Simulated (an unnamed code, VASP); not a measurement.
# Te2Mo: VASP beside the unnamed code, part 2 of 2

Aim: how closely do two programs agree when they are given the same cell, functional and k mesh? The cell is taken from a series of runs on this material, whose earlier steps may have relaxed, scaled, displaced or heated it; both programs get it as it stands.

VASP 6.6.1 and the unnamed code.

So far: Set-up; VASP: G0W0 gap, PBE0 form with 30 % exact exchange with an exact-exchange share of 0.3.

## 3. The unnamed code: G0W0 gap, PBE0 form with 30 % exact exchange with an exact-exchange share of 0.3

Level of this step: the unnamed code beside VASP: G0W0 on Kohn-Sham DFT, plane waves, PBE0 form with 30 % exact exchange (unnamed code).

The unnamed code runs on its PAW soft_1 files.

The same cell, functional and mesh now go to the unnamed code, which takes its cutoff from its data sets.

The input, input.yaml:

```yaml
crystal:
  lattice:
    - [3.5182, 0.0, 0.0]
    - [-1.7591, 3.0468505756, 0.0]
    - [0.0, 0.0, 13.9736]
  atoms:
    - { symbol: Te, position: [0.3333333333, 0.6666666667, 0.621] }
    - { symbol: Te, position: [0.6666666667, 0.3333333333, 0.121] }
    - { symbol: Te, position: [0.3333333333, 0.6666666667, 0.879] }
    - { symbol: Te, position: [0.6666666667, 0.3333333333, 0.379] }
    - { symbol: Mo, position: [0.3333333333, 0.6666666667, 0.25] }
    - { symbol: Mo, position: [0.6666666667, 0.3333333333, 0.75] }
kpoints:
  mp_grid: { grid: [6, 6, 2] }
hamiltonian:
  xc: { exchange: pbe, correlation: pbe, exx: { coeff: 0.3 } }
  pseudopotentials: { kind: paw, paw: { folder: soft_1 } }
scf:
  occupations: { method: fixed }
gw:
  n_empty_bands: 624
  ecut_chi: 150.0
  qp_bands: [v2, c2]
  qp_kpoints: band_edges
  screening: { model: contour_deformation }
```

Started as:

```bash
> dft run input.yaml --threads 3 --pin off --max-ram 92160MiB --backend cuda --events-out ev --progress --plain --runs-dir out --devices 1 --max-vram 13GiB
```

Numbers of over 12 decimals in the logs are rounded to 6 here.

Log:

```text
GPUs: using 1 of 1 available (devices: 1).
Engine: dft, x86_64-unknown-linux-gnu
Pseudopotentials: kind: paw
Pseudopotential: Te, paw, valence charge 16, recommended cutoff 420 eV (normal), soft_1/Te.paw
Pseudopotential: Mo, paw, valence charge 14, recommended cutoff 420 eV (normal), soft_1/Mo.paw
Functional definition: unnamed
  parameter a_1 = 0.3
  exchange = (1 - a_1)*pbe_x + a_1*exact_x
  correlation = pbe_c
davidson cushion auto → on  (no smearing: the cushion is to keep the highest requested band from converging to the state above it; pin scf.eigensolver.cushion to override)
device memory: the entry about to start is reckoned to put 2.7 GiB on a device that reports 54.8 GiB free (of which the cap on the GPU budget leaves the run 13.0 GiB)
GPU FFT provider: cuFFT
GPU libraries: cuBLAS 13.8.2, cuFFT 12.4.0, cuSOLVER 12.3.4
Crystal: 6 atoms, lattice volume = 149.789 Å³
Basis set: ecut = 420 eV, 2909 PW (Γ)
Bands: 56, of which v1, the nominal top of the filled ones, is band 46 counted from 1 (45 counted from 0)
Symmetry: 24 space group operations
Space group: P63/mmc (ITA 194), of the structure as read, at distance tolerance 5.3e-5 Å
k-points: 14 of 72
Non-local potential: Te, projectors of the file, l = 0: 2, l = 1: 2, l = 2: 2, l = 3: 1
Non-local potential: Mo, projectors of the file, l = 0: 3, l = 1: 2, l = 2: 2, l = 3: 1
PAW form: soft (Blöchl's): semilocal exchange-correlation on the pseudo side does not see the compensation charge
PAW frozen core: Te, regenerated for the run's functional, and the local potential with it (the file was generated under x = pbe(κ = 0.804, μ = 0.219515), c = pbe(β = 0.066725))
PAW frozen core: Mo, regenerated for the run's functional, and the local potential with it (the file was generated under x = pbe(κ = 0.804, μ = 0.219515), c = pbe(β = 0.066725))
PAW one-centre angular grid: Te, 590 points (default); XC on 64 Gauss nodes
PAW one-centre angular grid: Mo, 590 points (default); XC on 64 Gauss nodes
Initial density: superposition of atomic densities (chi_scale 0.1, normalization cell, long waves kept (reshape's long-wave potential 0.01 eV rms))
Initial wavefunctions: pseudopotential atomic-orbital guess
GPU buffer pool allocated for 55296 grid points (all kernels)
GPU transforms: local potential and band sums: pruned to the plane-wave sphere, on 24×24×96
Functional: x = pbe(κ = 0.804, μ = 0.219515), c = pbe(β = 0.066725), warm-up for x = 0.7 pbe(κ = 0.804, μ = 0.219515) + 0.3 exact, c = pbe(β = 0.066725)
SCF iter   1: F=—  HF=-37835.171316 eV  |F-HF|=—  |Δ(HF+E_count)|=         —  Δρ=5.48e-2  dr2=6.52e0  ethr=1.00e-1  ⟨swp⟩=5.3  Hψ=2210  notcnv=0
preconditioner: auto → none  [insulator: Δε(μ)=0.749 eV  Ē_g=7.857 eV  n_scr=52 (ndim 8)  ℏωp=18.2 eV  f_vac=0.007]
SCF iter   2: F=—  HF=-37837.139905 eV  |F-HF|=—  |Δ(HF+E_count)|=    1.97e0  Δρ=7.92e-2  dr2=3.12e1  ethr=7.09e-3  ⟨swp⟩=3.8  Hψ=2201  notcnv=0
SCF iter   3: F=—  HF=-37834.670669 eV  |F-HF|=—  |Δ(HF+E_count)|=    2.47e0  Δρ=3.51e-2  dr2=7.07e0  ethr=7.09e-3  ⟨swp⟩=4.1  Hψ=2048  notcnv=0
iter 4 solved again at ethr=6.25e-4 eV; its pass at ethr=7.09e-3 eV (dr2=5.75e-1 eV) is discarded
SCF iter   4: F=—  HF=-37833.912718 eV  |F-HF|=—  |Δ(HF+E_count)|=   7.58e-1  Δρ=1.33e-2  dr2=5.68e-1  ethr=6.25e-4  ⟨swp⟩=3.0  Hψ=3522  notcnv=0
SCF iter   5: F=—  HF=-37833.850894 eV  |F-HF|=—  |Δ(HF+E_count)|=   6.18e-2  Δρ=1.64e-3  dr2=3.06e-3  ethr=6.17e-4  ⟨swp⟩=3.0  Hψ=1835  notcnv=0
SCF iter   6: F=—  HF=-37833.850899 eV  |F-HF|=—  |Δ(HF+E_count)|=   4.54e-6  Δρ=4.20e-4  dr2=1.56e-4  ethr=3.33e-6  ⟨swp⟩=4.4  Hψ=2364  notcnv=0
SCF iter   7: F=—  HF=-37833.850925 eV  |F-HF|=—  |Δ(HF+E_count)|=   2.68e-5  Δρ=1.97e-4  dr2=1.00e-4  ethr=1.70e-7  ⟨swp⟩=3.1  Hψ=1969  notcnv=0
SCF iter   8: F=-37833.850912 eV  HF=-37833.850913 eV  |F-HF|=7.76e-7  |Δ(HF+E_count)|=   1.21e-5  Δρ=2.64e-5  dr2=8.83e-7  ethr=1.09e-7  ⟨swp⟩=3.0  Hψ=1841  notcnv=0
SCF 1 stopped early in 8 iterations: F = -37833.850912 eV  dr2 = 8.83e-7
  greatest PAW one-centre occupation: 0.999 electrons in one spin orbital (limit 2), on the Mo atom at site 5 (counted from 0), in its partial waves of l = 0
device memory: the entry about to start is reckoned to put 3.3 GiB (of the 3.4 GiB reckoned in all, the device holds 0.1 GiB already) on a device that reports 51.9 GiB free (of which the cap on the GPU budget leaves the run 13.0 GiB)
GPU FFT provider: cuFFT
GPU libraries: cuBLAS 13.8.2, cuFFT 12.4.0, cuSOLVER 12.3.4
Initial density: handed on by an earlier stage of this run
Initial wavefunctions: those handed on with the density
GPU buffer pool allocated for 55296 grid points (all kernels)
GPU transforms: local potential and band sums: pruned to the plane-wave sphere, on 24×24×96
Functional: x = 0.7 pbe(κ = 0.804, μ = 0.219515) + 0.3 exact, c = pbe(β = 0.066725)
[...]
Exchange-term sweep: 11 of 14 (spin, k) points
Exchange-term sweep: 12 of 14 (spin, k) points
Exchange-term sweep: 13 of 14 (spin, k) points
Exchange-term sweep: 14 of 14 (spin, k) points
G₀W₀ screening: q 1/14
[... further progress lines ...]
hybrid SCF converged: 2 outer / 13 inner (+8 warm-up), last move |dexx| = 1.89e-5 eV, tail = 6.46e-7 eV
Stability not checked: this state was not tested for a lower state beside it, because the functional holds exact exchange (a hybrid, or Hartree-Fock), whose exchange loop this test does not read (fock_operator; see scf.lower_state_search)
Free energy (F): -37854.903929 eV
Frozen-core exchange: fock
Harris-Foulkes:  -37854.903929 eV  (|F-HF|=4.52e-8)
Internal energy: -37854.903929 eV  (E = F + TS)
E sigma→0 (E₀):  -37854.903929 eV
Fermi energy:    11.690223 eV
--- Per-component energies (eV) ---
  E_band       = -1425.656092
  E_kinetic    = 1531.606947
  E_local      = -8808.363774  (includes V_loc(G=0)·N_el)
  E_nonlocal   = 553.386765
  E_hartree    = 4161.495922
  E_xc         = -611.762931
  E_vxc        = -616.423214  (∫ρ·V_xc dr)
  E_exx        = -363.191393  (= α·E_x^exact, valence–valence)
  E_paw        = -24999.617581  (= ΣΔE_a)
  E_vpaw       = -1682.459280  (= ΣTr[D̂ρ^β])
  E_aug_tail   = 0.000467  (compensation charges beyond the density's cutoff)
  E_ewald      = -9316.621616
  E_core_change = -1.836734  (= ΣΔE_core)
  E_smearing   = -0.000000  (= −TS)
  E_closure    = -0.000000  (closes the sum)
  Σ components = -37854.903929   (vs F -37854.903929, Δ=0.00e0)
--- Band table (eV; the first three rows and the last of 14) ---
  k-point 0: bands = [... 42 lower, 10.4923, 10.4923, 11.2036, 11.6902, 16.1247, 16.1247, 16.2794, 16.2794]
  k-point 1: bands = [... 42 lower, 10.4706, 10.4706, 11.5649, 11.5649, 16.1683, 16.1683, 16.1683, 16.1683]
  k-point 2: bands = [... 42 lower, 10.2228, 10.4992, 11.1613, 11.2759, 14.9449, 15.2398, 15.2633, 15.5128]
  k-point 13: bands = [... 42 lower, 9.2762, 9.2762, 11.4883, 11.4883, 13.9803, 13.9803, 14.7138, 14.7138]
  guard bands above this table: 6 of the run's 56 bands. The solve was not asked for them (output.publish_guard_bands: true or output.eigenvalues: true publishes all)
--- G₀W₀: contour deformation, 7 samples at zero and on the imaginary axis and 1 off it, 72 q-points, 624 empty bands' worth ---
  eigenvalues of the whole cell's RPA ε∞ on this k-mesh (on a slab, of 1 + 4πα/V) = 6.7802, 11.6253, 11.6253; static W/v taken at q = 0 is 0.091305
  bands read: the sum over 670 bands ends inside a degenerate multiplet in 1 slot, whose members it reads at an even weight; the widest, k=1: bands 669 to 672 (counted from 1) at 2/4 each
  gw.qp_kpoints: band_edges: 12 of 14 stored k-points solved, in 1 pass; an edge of the gap read off the rows below is read off those points alone
    valence top: of the k-points left out ik 7 came nearest to being solved in a further pass, in band 45 (counted from 1, as in the quasiparticle table): it holds the edge there only if its correction is more favourable than any solved in that band by at least 0.446 eV; those differ by 0.360 eV
    conduction bottom: of the k-points left out ik 7 came nearest to being solved in a further pass, in band 47 (counted from 1, as in the quasiparticle table): it holds the edge there only if its correction is more favourable than any solved in that band by at least 0.427 eV; those differ by 0.216 eV
    ik  band        ε_KS         Σx   Σc(E_QP)       V_xc       Z   E_QP_lin       E_QP  E_QP is
     0    45     11.2036   -16.3207     0.9376   -15.5889  0.8104    11.4091    11.4095  root
     0    46     11.6902   -18.7183     0.2455   -18.8984  0.7798    12.1145    12.1157  root
     0    47     16.1247   -12.4038    -3.9379   -15.8779  0.7891    15.6637    15.6609  root
     0    48     16.1247   -12.4038    -3.9379   -15.8779  0.7891    15.6637    15.6609  root
     1    45     11.5649   -18.1510     0.4226   -18.1136  0.7863    11.9491    11.9502  root
     1    46     11.5649   -18.1510     0.4226   -18.1136  0.7863    11.9491    11.9502  root
     1    47     16.1683   -12.3689    -3.9540   -15.8489  0.7878    15.6972    15.6943  root
     1    48     16.1683   -12.3689    -3.9540   -15.8489  0.7878    15.6972    15.6943  root
     2    45     11.1613   -18.5100     0.4997   -18.4732  0.7783    11.6224    11.6241  root
     2    46     11.2759   -16.4024     0.8866   -15.7194  0.8111    11.4792    11.4796  root
     2    47     14.9449   -12.7058    -3.8895   -16.1545  0.7849    14.5063    14.5041  root
     2    48     15.2398   -13.1637    -3.9591   -16.7530  0.7917    14.8714    14.8700  root
     3    45     11.1948   -17.8653     0.6166   -17.6323  0.7882    11.5772    11.5784  root
     3    46     11.1948   -17.8653     0.6166   -17.6323  0.7882    11.5772    11.5784  root
     3    47     15.1117   -12.9281    -3.9238   -16.4265  0.7847    14.6883    14.6863  root
     3    48     15.1117   -12.9281    -3.9238   -16.4265  0.7847    14.6883    14.6863  root
     4    45     10.5723   -17.7837     0.9619   -17.2424  0.7863    10.9911    10.9929  root
     4    46     10.7451   -18.0794     0.8621   -17.6494  0.7857    11.1754    11.1772  root
     4    47     14.1873   -13.5540    -3.8715   -17.0793  0.7761    13.8423    13.8411  root
     4    48     14.5547   -14.1164    -3.8188   -17.5956  0.7738    14.2164    14.2151  root
     6    45     10.9428   -16.6543     0.8618   -16.0784  0.8020    11.2280    11.2287  root
     6    46     11.2645   -17.0489     0.7426   -16.5970  0.8028    11.5544    11.5551  root
     6    47     14.3336   -15.6484    -4.0271   -19.4172  0.7595    14.0761    14.0754  root
     6    48     14.4129   -15.4569    -4.0647   -19.2404  0.7600    14.1326    14.1317  root
[...]
12    45     11.3667   -17.6725     0.2138   -17.9161  0.7746    11.8226    11.8241  root
    12    46     11.6531   -18.3612     0.0860   -18.7224  0.7742    12.0990    12.1003  root
    12    47     13.9727   -15.0207    -3.8179   -18.5724  0.7668    13.7071    13.7065  root
    12    48     13.9727   -15.0207    -3.8179   -18.5724  0.7668    13.7071    13.7065  root
    13    45     11.4883   -17.9228     0.1494   -18.2246  0.7747    11.9380    11.9394  root
    13    46     11.4883   -17.9228     0.1494   -18.2246  0.7747    11.9380    11.9394  root
    13    47     13.9803   -15.0172    -3.8209   -18.5701  0.7669    13.7131    13.7124  root
    13    48     13.9803   -15.0172    -3.8209   -18.5701  0.7669    13.7131    13.7124  root
```

It took 2 min on 1 × NVIDIA H100 80GB HBM3 (shared by up to 6 runs) with 3 threads of AMD EPYC 7R13 (Zen 3), shared host; peak memory 3 GiB.

Reading the cycles: dr2 is the Hartree energy of the density residual (eV), the measure of convergence; HF is the Harris–Foulkes estimate of the energy, which meets the free energy F at convergence.

## 4. Differences

Known differences besides the potentials themselves: exact exchange at q = 0 is treated differently, which shows on coarse meshes; VASP keeps PBE cores, the unnamed code makes them for the functional; fixed occupations in the unnamed code, narrow Gaussian smearing in VASP; the data sets hold 92 valence electrons in the unnamed code (on its PAW soft_1 files) and 52 in VASP; the cutoff is 420 eV in the unnamed code and 370 eV in VASP; the unnamed code integrates over frequency by contour deformation, VASP on a grid of NOMEGA points; the unnamed code's G0W0 levels solve the quasiparticle equation, VASP's are linearised. Total energies have different zeros and are not compared.

The two programs side by side:

```csv
quantity,unnamed code,VASP,difference
G0W0 gap on the mesh (eV),1.35,1.42,-0.07
Kohn-Sham gap under it (eV),2.10,2.12,-0.01
```

## 5. What came out

| Quantity | Value |
| --- | --- |
| difference in G0W0 gap on the mesh (G0W0 gap, PBE0 form with 30 % exact exchange with an exact-exchange share of 0.3) | -0.072 eV |

In words: The difference in G0W0 gap on the mesh is -0.072 eV (G0W0 gap, PBE0 form with 30 % exact exchange with an exact-exchange share of 0.3). The data sets hold unlike numbers of valence electrons (92 in the unnamed code and 52 in VASP), so part of the differences may come from the potentials. Such differences can come from data sets, numerical settings and the points named under the comparisons, not from the functional's error against experiment.

## Going back to the frequency grid

The run discussed here is from an earlier part, so its input isn't shown above.

VASP gave no warning about it, but the frequency grid of VASP's G0W0 run is coarse. The input set NOMEGA = 64 and nothing else about the grid, which reaches 230 eV with a spacing of 0.87 eV near 10 eV. A coarse grid also brings a wide broadening, because the default CSHIFT goes as OMEGAMAX/NOMEGA, and that shifts the quasiparticle levels.

The cure is more frequencies, with the end of the grid's dense part (OMEGAMAX) set by hand. CSHIFT is fixed as well, or the broadening would change with every grid. After a fresh ground state and empty bands, the GW step runs with these changes:

```diff
-NOMEGA = 64
+NOMEGA = 384
+MAXMEM = 1400
+OMEGAMAX = 30
+CSHIFT = 0.2
```

MAXMEM only caps each rank's memory. Started by `mpirun -np 16 vasp_std`, it gives these band edges in OUTCAR:

```text
 k-point   1 :       0.0000    0.0000    0.0000
  band No.  KS-energies  QP-energies   sigma(KS)   V_xc(KS)     V^pw_x(r,r')   Z            occupation Imag(sigma)
    ...
     26       7.3382       7.7809     -15.2006     -15.7719     -15.5750       0.7749       2.0000       0.0062
    ...
 k-point   5 :       0.1667    0.1667    0.0000
  band No.  KS-energies  QP-energies   sigma(KS)   V_xc(KS)     V^pw_x(r,r')   Z            occupation Imag(sigma)
    ...
     27       9.4540       9.1512     -13.3123     -12.9259      -9.7686       0.7835       0.0000      -0.0393
```

All runs of the test:

| run | NOMEGA | OMEGAMAX (eV) | CSHIFT (eV) | spacing near 10 eV (eV) | gap (eV) |
| --- | --- | --- | --- | --- | --- |
| first run | 64 | default | default | 0.87 | 1.422 |
| the same again | 64 | default | default | 0.87 | 1.422 |
| test | 192 | 30 | 0.4 | 0.30 | 1.378 |
| test | 192 | 30 | 0.2 | 0.30 | 1.370 |
| rerun | 384 | 30 | 0.2 | 0.15 | 1.370 |

Doubling the grid from 192 to 384 points moves the gap by 1 meV. Halving the broadening from 0.4 to 0.2 eV moves it by 8 meV. So the frequency integration is now good to about 0.02 eV. Differences are taken before rounding. The first run was on 16 MPI ranks of Intel Xeon 6975P-C (Granite Rapids), shared host. The new runs used another build of VASP 6.6.1, on 16 MPI ranks of AMD EPYC (Zen 4) in a virtual machine, shared host.

The quasiparticle gap on this mesh is 1.37 eV, not 1.42 eV: the first grid put it 0.05 eV (4 %) too high. The GW correction to the starting gap is -0.75 eV in place of -0.69 eV. Anything else that rests on VASP's first quasiparticle levels still carries the first grid's error. The reruns keep the bands, response cutoff and k mesh of the first, so they say nothing about convergence in those.

Beside the unnamed code, whose run is unchanged:

| quantity (eV) | unnamed code | VASP, first | VASP, rerun | difference, first | difference, rerun |
| --- | --- | --- | --- | --- | --- |
| G0W0 gap | 1.35 | 1.42 | 1.37 | -0.07 | -0.02 |

The two programs' G0W0 gaps were 0.07 eV apart, and now are 0.02 eV apart. Most of the first difference came from VASP's frequency grid.

[Lines on the potential files, build, host, timing and source positions are cut from VASP's logs without a mark.]

[Logs are printed without paths, hosts, clocks, repeated set-up lines and the standing remarks that a program may print on its own settings, such as how far it seeks lower states.]

[Hosts, paths, dates, database ids (printed as entryN), source tags and the programs' standing remarks are cut or masked in the printed files.]
